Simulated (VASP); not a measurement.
# LiF: phonons with r2SCAN

LiF:

```
Li F
1.0
     0.00000    1.98151    1.98151
     1.98151    0.00000    1.98151
     1.98151    1.98151    0.00000
Li F
1 1
Direct
  0.00000 0.00000 0.00000
  0.50000 0.50000 0.50000
```

This cell differs from its parent crystal: volume scaled by 0.980.

```json
{"Program": "VASP 6.6.1", "Task": "phonons", "Functional": "r2SCAN", "Potentials or basis": "VASP PAW PBE potentials, release 64 (Li_sv, F)", "Cutoff": "520 eV", "k mesh": "8 × 8 × 8", "Occupations": "gaussian, width 0.01 eV", "Spin": "no spin polarisation", "Dipole correction": "no", "Further INCAR settings": "ALGO = Normal; EDIFF = 1e-08; NBANDS = 12; IBRION = 6; POTIM = 0.015; NSW = 1"}
```

| Property | Result |
| --- | --- |
| Highest phonon frequency at Γ, LO-TO splitting left out | 362 cm⁻¹ |

Phonon frequencies in cm⁻¹ (negative: imaginary):
| q point | frequencies |
| --- | --- |
| (0.000, 0.000, 0.000) | -3 -3 -3 362 362 362 |

Run time: 7 min on 1 thread of AMD EPYC 7R43 64-Core Processor (Zen 3), with other jobs on the host, peak memory 0.11 GiB.

Caveat: the cell wasn't relaxed at this level first, which shifts response properties.

Checking the settings:

A setting needs another look in the VASP run above. r²SCAN is sensitive to the real-space grid, which ENCUT sets, and second derivatives magnify grid errors. So frequencies from ENCUT = 520 eV have to be checked at higher ones.

The run was repeated with this line in the INCAR, and nothing else changed:

```
ENCUT = 900
```

A third run, with ENCUT = 1200, tests whether that is enough.

|  | first run | second run | third run |
| --- | --- | --- | --- |
| lowest mode of the calculated cell (cm⁻¹) | -3 | -80 | -26 |
| highest mode of the calculated cell (cm⁻¹) | 362 | 274 | 366 |

A negative frequency stands for an imaginary one. From the first run to the second the highest mode falls by 88 cm⁻¹ (24 %), and in the third it rises by 92 cm⁻¹. So a higher cutoff alone hasn't settled the frequencies, and the later runs aren't shown to be better than the first.

All runs used VASP 6.6.1, the later ones in a build with local bug fixes that don't change this comparison. The second took 136 s on one core of an Intel Xeon 6975P-C, on a shared host.

The run was started with:

```sh
cat potpaw_PBE.64/Li_sv/POTCAR potpaw_PBE.64/F/POTCAR > POTCAR
mpirun -np 1 vasp_std > vasp.out
```
